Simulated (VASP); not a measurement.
Write the native input for VASP 6.6.1 that does the following.

```
Task                   : relaxation of cell and atoms
Functional             : PBE
Potentials or basis    : VASP PAW PBE potentials, release 64 (Cr_pv)
Cutoff                 : 600 eV
k mesh                 : 6 × 6 × 4
Occupations            : gaussian, width 0.1 eV
Spin                   : no spin polarisation
Dipole correction      : no
Further INCAR settings : ALGO = Normal; EDIFF = 1e-06; IBRION = 2; EDIFFG = -0.04; NSW = 90; ISIF = 3
```

The structure of Cr lies in POSCAR:

```
Cr
1.0
    2.4883407319     -1.6446028683      0.0000000000
    2.4883407319      1.6446028683      0.0000000000
    0.0000000000      0.0000000000      6.7087449643
Cr
4
Direct
    0.8500000000      0.1500000000      0.1170000000
    0.6500000000      0.3500000000      0.6170000000
    0.1500000000      0.8500000000      0.8830000000
    0.3500000000      0.6500000000      0.3830000000
```

These files were run (other wordings do the same):

INCAR

```
SYSTEM = Cr
  PREC = Accurate
  ENCUT = 600
  EDIFF = 1E-6
  ISMEAR = 0
  SIGMA = 0.1
  LREAL = .False.
  LASPH = .True.
  NELM = 100
  ALGO = Normal
  ISIF = 3
  LWAVE = .False.
  LCHARG = .False.
  GGA = PE
  IBRION = 2
  NSW = 90
  EDIFFG = -0.04
```

KPOINTS

```
regular mesh
0
Gamma
  6 6 4
  0 0 0
```

Potentials or basis: VASP PAW PBE potentials, release 64 (Cr_pv).

Launch:

```bash
$ cat potpaw_PBE.64/Cr_pv/POTCAR > POTCAR
$ mpirun -np 1 vasp_std > vasp.out
```

It gave:

The relaxed volume is 11.49 Å³/atom and the relaxed cell is a = 2.456 Å, b = 2.456 Å, c = 8.077 Å, α = 90.00°, β = 90.00°, γ = 70.60°. The space group after relaxing (to 0.05 Å) is Im-3m (No. 229) and the energy gained by relaxing is 978.0 meV/atom. The ionic steps are 18. The pressure after relaxing is 0.0 GPa and the largest force after relaxing is 0.020 eV/Å.

Caveat: the k points lie up to 0.45 Å⁻¹ apart in the final cell; the volume moved by over 15 % at a fixed basis, so the end points are rough; the run has no spin polarisation.

It took 12 min on 1 thread of Intel(R) Xeon(R) Platinum 8375C CPU @ 2.90GHz (Ice Lake) (shared host), peak memory 0.21 GiB.

Refining the calculation:

The output of the VASP run above holds a warning:

```
Your highest band is occupied at some k-points! Unless you are
performing a calculation for an insulator or semiconductor, without
unoccupied bands, you have included TOO FEW BANDS!! Please increase
the parameter NBANDS in file INCAR to ensure that the highest band
is unoccupied at all k-points. It is always recommended to include
a few unoccupied bands to accelerate the convergence of
molecular-dynamics runs (even for insulators or semiconductors),
since the presence of unoccupied bands improves wavefunction
prediction and helps to suppress 'band-crossings'.
```

With 28 bands the highest one wasn't always empty. A run without an empty band can't tell whether further states should be occupied, and if they should, its results are off.

The run was repeated with this line in the INCAR, all else as before:

```
NBANDS = 40
```

The warning no longer appears.

|  | first run | second run |
| --- | --- | --- |
| relaxed volume per atom (Å³) | 11.49 | 11.49 |
| relaxed length of the first cell vector (Å) | 2.456 | 2.456 |
| relaxed length of the third cell vector (Å) | 8.077 | 8.080 |

Here the values hardly move, which could only be known by checking.

Both runs used VASP 6.6.1, the later one in a build with local bug fixes. The second took 6.2 min on one core of an Intel Xeon 6975P-C, on a shared host.
